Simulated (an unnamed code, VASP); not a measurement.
# ZnSe (Stilleite): VASP beside the unnamed code, part 2 of 2

Wanted: the spread between two codes on one cell, functional and k mesh. The cell is taken from a series of runs on this material, whose earlier steps may have relaxed, scaled, displaced or heated it; both programs get it as it stands.

VASP 6.6.1 and the unnamed code.

So far: The starting structure; VASP: G0W0 gap, PBE, DFT+U.

### Step 3. The unnamed code: G0W0 gap, PBE, DFT+U

Level of this step: the unnamed code beside VASP: G0W0 on Kohn-Sham DFT, plane waves, PBE, DFT+U (unnamed code).

The unnamed code runs on its PAW soft_1 files.

The same cell, functional and mesh now go to the unnamed code, which takes its cutoff from its data sets.

Input file input.yaml:

```yaml
crystal:
  lattice:
    - [0.0, 2.8338, 2.8338]
    - [2.8338, 0.0, 2.8338]
    - [2.8338, 2.8338, 0.0]
  atoms:
    - { symbol: Zn, position: [0.0, 0.0, 0.0] }
    - { symbol: Se, position: [0.25, 0.25, 0.25] }
kpoints:
  mp_grid: { grid: [6, 6, 6] }
hamiltonian:
  xc: pbe
  hubbard:
    projectors: ortho-atomic
    sites: [{ species: Zn, l: d, u_eff: 5.0 }]
  pseudopotentials: { kind: paw, paw: { folder: soft_1 } }
scf:
  occupations: { method: fixed }
gw:
  n_empty_bands: 189
  ecut_chi: 150.0
  qp_bands: [v2, c2]
  qp_kpoints: band_edges
  screening: { model: contour_deformation }
```

Run with:

```
> dft run input.yaml --threads 3 --pin off --max-ram 92160MiB --backend cuda --events-out ev --progress --plain --runs-dir out --devices 1 --max-vram 13GiB
```

Numbers of over 12 decimals in the logs are rounded to 6 here.

The program printed:

```text
GPUs: using 1 of 1 available (devices: 1).
Engine: dft, x86_64-unknown-linux-gnu
Pseudopotentials: kind: paw
Pseudopotential: Zn, paw, valence charge 12, recommended cutoff 420 eV (normal), soft_1/Zn.paw
Pseudopotential: Se, paw, valence charge 16, recommended cutoff 420 eV (normal), soft_1/Se.paw
Functional definition: PBE
  parameter kappa = 0.804
  parameter beta = 0.066725
  exchange = pbe_x(kappa = kappa, mu = beta*pi^2/3)
  correlation = pbe_c(beta = beta)
device memory: the entry about to start is reckoned to put 0.5 GiB on a device that reports 52.5 GiB free (of which the cap on the GPU budget leaves the run 13.0 GiB)
GPU FFT provider: cuFFT
GPU libraries: cuBLAS 13.8.2, cuFFT 12.4.0, cuSOLVER 12.3.4
Crystal: 2 atoms, lattice volume = 45.513 Å³
Basis set: ecut = 420 eV, 893 PW (Γ)
Bands: 18, of which v1, the nominal top of the filled ones, is band 14 counted from 1 (13 counted from 0)
Symmetry: 24 space group operations
Space group: F-43m (ITA 216), of the structure as read, at distance tolerance 3.6e-5 Å
k-points: 16 of 216 (time reversal used)
Non-local potential: Zn, projectors of the file, l = 0: 2, l = 1: 2, l = 2: 3, l = 3: 1
Non-local potential: Se, projectors of the file, l = 0: 2, l = 1: 2, l = 2: 3, l = 3: 1
PAW form: soft (Blöchl's): semilocal exchange-correlation on the pseudo side does not see the compensation charge
PAW one-centre angular grid: Zn, 590 points (default); XC on 64 Gauss nodes
PAW one-centre angular grid: Se, 590 points (default); XC on 64 Gauss nodes
Initial density: superposition of atomic densities (chi_scale 0.1, normalization cell, long waves kept (reshape's long-wave potential 0.00 eV rms))
Initial wavefunctions: pseudopotential atomic-orbital guess
GPU buffer pool allocated for 19683 grid points (all kernels)
GPU transforms: local potential and band sums: pruned to the plane-wave sphere, on 25×27×27
Functional: x = pbe(κ = 0.804, μ = 0.219515), c = pbe(β = 0.066725)
SCF iter   1: F=—  HF=-8789.846856 eV  |F-HF|=—  |Δ(HF+E_count)|=         —  Δρ=6.14e-2  dr2=1.05e0  ethr=3.10e-3  ⟨swp⟩=4.5  Hψ=1407  notcnv=0  defer=24
preconditioner: auto → none  [insulator: Δε(μ)=1.205 eV  Ē_g=14.176 eV  n_scr=14 (ndim 8)  ℏωp=23.4 eV  f_vac=0.060  ε∞_Penn≈3.7]
SCF iter   2: F=—  HF=-8789.572782 eV  |F-HF|=—  |Δ(HF+E_count)|=   2.74e-1  Δρ=2.15e-2  dr2=1.46e-1  ethr=3.10e-3  ⟨swp⟩=3.0  Hψ=636  notcnv=0  defer=25
SCF iter   3: F=—  HF=-8789.504010 eV  |F-HF|=—  |Δ(HF+E_count)|=   6.88e-2  Δρ=1.14e-2  dr2=3.12e-2  ethr=5.20e-4  ⟨swp⟩=2.0  Hψ=580  notcnv=0  defer=28
SCF iter   4: F=—  HF=-8789.499002 eV  |F-HF|=—  |Δ(HF+E_count)|=   5.01e-3  Δρ=2.24e-3  dr2=1.32e-3  ethr=1.11e-4  ⟨swp⟩=2.0  Hψ=576  notcnv=0  defer=28
SCF iter   5: F=—  HF=-8789.499346 eV  |F-HF|=—  |Δ(HF+E_count)|=   3.44e-4  Δρ=6.48e-4  dr2=1.54e-4  ethr=4.71e-6  ⟨swp⟩=2.1  Hψ=469  notcnv=0  defer=28
SCF iter   6: F=—  HF=-8789.499405 eV  |F-HF|=—  |Δ(HF+E_count)|=   5.87e-5  Δρ=6.00e-5  dr2=1.29e-6  ethr=5.51e-7  ⟨swp⟩=2.0  Hψ=547  notcnv=0  defer=28
SCF iter   7: F=—  HF=-8789.499404 eV  |F-HF|=—  |Δ(HF+E_count)|=   9.81e-7  Δρ=2.01e-5  dr2=2.05e-7  ethr=3.57e-10  ⟨swp⟩=5.9  Hψ=1315  notcnv=0
SCF iter   8: F=-8789.499404 eV  HF=-8789.499404 eV  |F-HF|=9.34e-9  |Δ(HF+E_count)|=   2.94e-8  Δρ=7.83e-6  dr2=1.51e-8  ethr=3.57e-10  ⟨swp⟩=4.0  Hψ=1047  notcnv=0
SCF 1 converged in 8 iterations: F = -8789.499404 eV  dr2 = 1.51e-8
  greatest PAW one-centre occupation: 1.000 electrons in one spin orbital (limit 2), on the Se atom at site 1 (counted from 0), in its partial waves of l = 2
device memory: the entry about to start is reckoned to put 0.6 GiB on a device that reports 56.1 GiB free (of which the cap on the GPU budget leaves the run 13.0 GiB)
NSCF: frozen V_eff on 16 k-points, pencils in batches of 32, up to order 72
the band table was solved once the SCF had ended and its energy, with any forces and stress, was formed, with the checks that follow a solve (1119 applications of the Hamiltonian). They found nothing against the state; the energy, forces and stress were not computed again (output.eigenvalues in the input reference)
device memory: the entry about to start is reckoned to put 3.3 GiB on a device that reports 55.4 GiB free (of which the cap on the GPU budget leaves the run 13.0 GiB)
NSCF: frozen V_eff on 16 k-points
G₀W₀ screening: q 1/16
[... further progress lines ...]
device memory: the entry about to start is reckoned to put 0.3 GiB on a device that reports 60.9 GiB free (of which the cap on the GPU budget leaves the run 13.0 GiB)
NSCF: frozen V_eff on 1 k-points
device memory: the entry about to start is reckoned to put 0.3 GiB on a device that reports 60.9 GiB free (of which the cap on the GPU budget leaves the run 13.0 GiB)
NSCF: frozen V_eff on 1 k-points
SCF converged after 8 iterations
Free energy (F): -8789.499404 eV
Harris-Foulkes:  -8789.499404 eV  (|F-HF|=9.34e-9)
Internal energy: -8789.499404 eV  (E = F + TS)
E sigma→0 (E₀):  -8789.499404 eV
Fermi energy:    6.453594 eV
--- Per-component energies (eV) ---
  E_band       = -411.980136
  E_kinetic    = 258.510929
  E_local      = -4841.895264  (includes V_loc(G=0)·N_el)
  E_nonlocal   = 466.767983
  E_hartree    = 2240.207260
  E_xc         = -163.535326
  E_vxc        = -141.397655  (∫ρ·V_xc dr)
  E_hubbard    = 0.028731  (on-site DFT+U / exact-exchange correction)
  E_vhub       = -24.913782  (the Hubbard potential's part of the band-sum identity)
  E_paw        = -4028.640214  (= ΣΔE_a)
  E_vpaw       = -609.469244  (= ΣTr[D̂ρ^β])
  E_aug_tail   = -0.000658  (compensation charges beyond the density's cutoff)
  E_ewald      = -2720.942845
  E_smearing   = -0.000000  (= −TS)
  E_closure    = 0.000000  (closes the sum)
  Σ components = -8789.499404   (vs F -8789.499404, Δ=0.00e0)
--- Band table (eV; the first three rows and the last of 16) ---
  k-point 0: bands = [... 10 lower, -2.0301, 6.4536, 6.4536, 6.4536, 7.8392, 12.3609, 12.3609, 12.3609]
  k-point 1: bands = [... 10 lower, -2.0315, 4.5316, 6.2055, 6.2055, 9.0973, 12.4200, 12.7623, 12.7623]
  k-point 2: bands = [... 10 lower, -1.9898, 2.3470, 5.7868, 5.7868, 9.2302, 13.0338, 13.0338, 14.1110]
  k-point 15: bands = [... 10 lower, -1.5534, 1.7736, 3.8368, 3.9655, 11.0161, 11.3544, 14.8171, 15.1507]
Occupation matrices written to <dir>
--- G₀W₀: contour deformation, 7 samples at zero and on the imaginary axis and 3 off it, 216 q-points, 189 empty bands' worth ---
  eigenvalues of the whole cell's RPA ε∞ on this k-mesh (on a slab, of 1 + 4πα/V) = 8.0614, 8.0614, 8.0614; static W/v taken at q = 0 is 0.124047
  bands read: the sum over 203 bands ends inside a degenerate multiplet in 3 slots, whose members it reads at an even weight; the widest, k=1: bands 203 to 204 (counted from 1) at 1/2 each
  gw.qp_kpoints: band_edges: 9 of 16 stored k-points solved, in 1 pass; an edge of the gap read off the rows below is read off those points alone
    valence top: of the k-points left out ik 7 came nearest to being solved in a further pass, in band 14 (counted from 1, as in the quasiparticle table): it holds the edge there only if its correction is more favourable than any solved in that band by at least 0.881 eV; those differ by 0.127 eV
    conduction bottom: of the k-points left out ik 10 came nearest to being solved in a further pass, in band 15 (counted from 1, as in the quasiparticle table): it holds the edge there only if its correction is more favourable than any solved in that band by at least 1.875 eV; those differ by 0.391 eV
    ik  band        ε_KS         Σx   Σc(E_QP)       V_xc       Z   E_QP_lin       E_QP  E_QP is
     0    13      6.4536   -20.5521     1.8436   -17.9329  0.7678     5.6626     5.6780  root
     0    14      6.4536   -20.5521     1.8436   -17.9329  0.7678     5.6626     5.6780  root
     0    15      7.8392    -9.7819    -3.7388   -13.8117  0.7954     8.1316     8.1302  root
     0    16     12.3609    -6.9588    -4.4165   -11.6388  0.7769    12.6260    12.6244  root
     1    13      6.2055   -20.1385     1.8884   -17.4575  0.7663     5.3963     5.4129  root
     1    14      6.2055   -20.1385     1.8884   -17.4575  0.7663     5.3963     5.4129  root
     1    15      9.0973    -9.9585    -3.8210   -14.0609  0.7881     9.3803     9.3788  root
     1    16     12.4200    -7.6281    -4.4019   -12.2557  0.7745    12.6470    12.6457  root
     2    13      5.7868   -19.5423     1.9862   -16.7336  0.7632     4.9452     4.9642  root
     2    14      5.7868   -19.5423     1.9862   -16.7336  0.7632     4.9452     4.9642  root
     2    15      9.2302    -8.8353    -3.9683   -13.1147  0.7908     9.5431     9.5413  root
     2    16     13.0338    -7.1365    -4.5077   -11.8878  0.7683    13.2787    13.2773  root
     3    13      5.6041   -19.2924     2.0288   -16.4284  0.7618     4.7487     4.7688  root
     3    14      5.6041   -19.2924     2.0288   -16.4284  0.7618     4.7487     4.7688  root
     3    15      9.0913    -8.8475    -3.9187   -13.0715  0.7921     9.3983     9.3966  root
     3    16     12.9391    -7.1100    -4.4153   -11.7441  0.7710    13.1591    13.1579  root
     4    13      5.7743   -19.5050     1.9780   -16.7084  0.7633     4.9369     4.9557  root
     4    14      5.7743   -19.5050     1.9780   -16.7084  0.7633     4.9369     4.9557  root
     4    15      9.8204   -10.7760    -3.9027   -14.9771  0.7809    10.1206    10.1189  root
     4    16     11.2287    -6.6581    -4.1572   -11.0029  0.7878    11.4171    11.4164  root
     6    13      4.5708   -18.3588     2.2346   -15.2758  0.7524     3.6986     3.7225  root
     6    14      5.2266   -18.8009     2.1177   -15.8266  0.7585     4.3477     4.3700  root
     6    15     10.1911    -9.1443    -4.0612   -13.5124  0.7844    10.4999    10.4980  root
     6    16     12.3153    -7.1784    -4.3268   -11.6732  0.7744    12.4840    12.4833  root
[...]
9    13      4.7472   -18.2376     2.2484   -15.1085  0.7533     3.8408     3.8666  root
     9    14      4.7472   -18.2376     2.2484   -15.1085  0.7533     3.8408     3.8666  root
     9    15      9.9723    -6.9192    -3.8083   -10.8228  0.7958    10.0677    10.0675  root
     9    16     10.4623    -8.8160    -4.0431   -13.1072  0.7836    10.7117    10.7104  root
    12    13      4.3198   -17.6611     2.3500   -14.4083  0.7483     3.3883     3.4170  root
    12    14      4.3198   -17.6611     2.3500   -14.4083  0.7483     3.3883     3.4170  root
    12    15      9.5325    -6.8950    -3.6138   -10.4923  0.7994     9.5160     9.5160  root
    12    16     10.0090    -8.8053    -3.8653   -12.9205  0.7887    10.2601    10.2589  root
```

Elapsed: 17 s, on 1 × NVIDIA H100 80GB HBM3 (shared by up to 6 runs) with 3 threads of AMD EPYC 7R13 (Zen 3), shared host; peak memory 1.2 GiB.

In the SCF lines HF is the Harris–Foulkes energy and dr2 the Hartree energy of the density residual, in eV; the loop may stop once dr2 is under the threshold and the program's other checks hold. Hψ counts applications of the Hamiltonian.

### Step 4. Differences

Known differences besides the potentials themselves: U acts on the PAW sphere in VASP and on atomic orbitals in the unnamed code, so only states and trends compare; fixed occupations in the unnamed code, narrow Gaussian smearing in VASP; the data sets hold 28 valence electrons in the unnamed code (on its PAW soft_1 files) and 26 in VASP; the cutoff is 420 eV in the unnamed code and 430 eV in VASP; the unnamed code integrates over frequency by contour deformation, VASP on a grid of NOMEGA points; the unnamed code's G0W0 levels solve the quasiparticle equation, VASP's are linearised. Total energies have different zeros and are not compared.

The two programs side by side:

```
                   quantity  unnamed  VASP  difference
  G0W0 gap on the mesh (eV)    2.45  2.77       -0.32
Kohn-Sham gap under it (eV)    1.39  1.47       -0.09
```

VASP's log warns that its frequency grid doesn't suit quasiparticle energies on this mesh.

### Step 5. What came out

```
difference in G0W0 gap on the mesh (G0W0 gap, PBE, DFT+U) : -0.32 eV
```

What this shows: The difference in G0W0 gap on the mesh is -0.32 eV (G0W0 gap, PBE, DFT+U). The data sets hold unlike numbers of valence electrons (28 in the unnamed code and 26 in VASP), so part of the differences comes from the potentials. Part of the difference in the G0W0 gap can come from VASP's linearised levels. How closely two codes agree says nothing of how well the functional describes the real material.

### Rerun on a finer frequency grid

The run discussed here is from an earlier part, so its input isn't shown above.

The log of VASP's G0W0 run flags a fault:

```text
 -----------------------------------------------------------------------------
|                                                                             |
|           W    W    AA    RRRRR   N    N  II  N    N   GGGG   !!!           |
|           W    W   A  A   R    R  NN   N  II  NN   N  G    G  !!!           |
|           W    W  A    A  R    R  N N  N  II  N N  N  G       !!!           |
|           W WW W  AAAAAA  RRRRR   N  N N  II  N  N N  G  GGG   !            |
|           WW  WW  A    A  R   R   N   NN  II  N   NN  G    G                |
|           W    W  A    A  R    R  N    N  II  N    N   GGGG   !!!           |
|                                                                             |
|     Automatic setting of frequency mesh for GW failed. Frequency mesh       |
|     properly not suitable for determining QP energies. Consider             |
|     increasing number of kpoints.                                           |
|                                                                             |
 -----------------------------------------------------------------------------
```

The input set NOMEGA = 64 and nothing else about the grid, which reaches 302 eV with a spacing of 1.27 eV near 10 eV. Its first step, 1.34 eV, is too large beside a starting gap of 1.47 eV. The warning suggests more k points, but the grid itself can be refined on the same mesh. Unless CSHIFT is set, fewer frequencies also mean a wider broadening of the response, and a wide broadening shifts the quasiparticle levels.

The cure is more frequencies, with the end of the grid's dense part (OMEGAMAX) set by hand. CSHIFT is fixed as well, or the broadening would change with every grid. After a fresh ground state and empty bands, the GW step runs with these changes:

```diff
-NOMEGA = 64
+NOMEGA = 384
+MAXMEM = 1400
+OMEGAMAX = 30
+CSHIFT = 0.2
```

MAXMEM only caps each rank's memory. Started by `mpirun -np 16 vasp_std`, it gives these band edges in OUTCAR:

```text
 k-point   1 :       0.0000    0.0000    0.0000
  band No.  KS-energies  QP-energies   sigma(KS)   V_xc(KS)     V^pw_x(r,r')   Z            occupation Imag(sigma)
    ...
     13       2.4508       1.7673     -15.3128     -14.4194     -16.9792       0.7651       2.0000       0.0310
     14       3.9220       4.2218     -10.5917     -10.9696      -6.9454       0.7935       0.0000      -0.0380
```

All runs of the test:

| run | NOMEGA | OMEGAMAX (eV) | CSHIFT (eV) | spacing near 10 eV (eV) | grid warning | gap (eV) |
| --- | --- | --- | --- | --- | --- | --- |
| first run | 64 | default | default | 1.27 | yes | 2.770 |
| the same again | 64 | default | default | 1.27 | yes | 2.770 |
| test | 192 | 30 | 0.4 | 0.30 | no | 2.473 |
| test | 192 | 30 | 0.2 | 0.30 | no | 2.453 |
| rerun | 384 | 30 | 0.2 | 0.15 | no | 2.454 |

Doubling the grid from 192 to 384 points moves the gap by 1 meV, and the warning is gone. Halving the broadening from 0.4 to 0.2 eV moves it by 20 meV. The rerun is thus converged in the frequency integration to about 0.02 eV. The first run was on 8 MPI ranks of Intel Xeon 6975P-C (Granite Rapids), shared host. The new runs used another build of VASP 6.6.1, on 16 MPI ranks of AMD EPYC (Zen 3) in a virtual machine, shared host.

The quasiparticle gap on this mesh is 2.45 eV, not 2.77 eV: the first grid put it 0.32 eV (13 %) too high. The GW correction to the starting gap is +0.98 eV in place of +1.30 eV. Any other number that rests on VASP's first quasiparticle levels is still that of the coarse grid. Convergence in the bands, the response cutoff and the k mesh is a separate matter, which this test doesn't settle.

Beside the unnamed code, whose run is unchanged:

| quantity (eV) | unnamed code | VASP, first | VASP, rerun | difference, first | difference, rerun |
| --- | --- | --- | --- | --- | --- |
| G0W0 gap | 2.45 | 2.77 | 2.45 | -0.32 | 0.00 |

The two programs' G0W0 gaps were 0.32 eV apart, and now agree to 0.01 eV. Most of the first difference came from VASP's frequency grid.

[Lines on the potential files, build, host, timing and source positions are cut from VASP's logs without a mark.]

[Logs are printed without paths, hosts, clocks, repeated set-up lines and the standing remarks that a program may print on its own settings, such as how far it seeks lower states.]

[Hosts, paths, dates, database ids (printed as entryN), source tags and the programs' standing remarks are cut or masked in the printed files.]
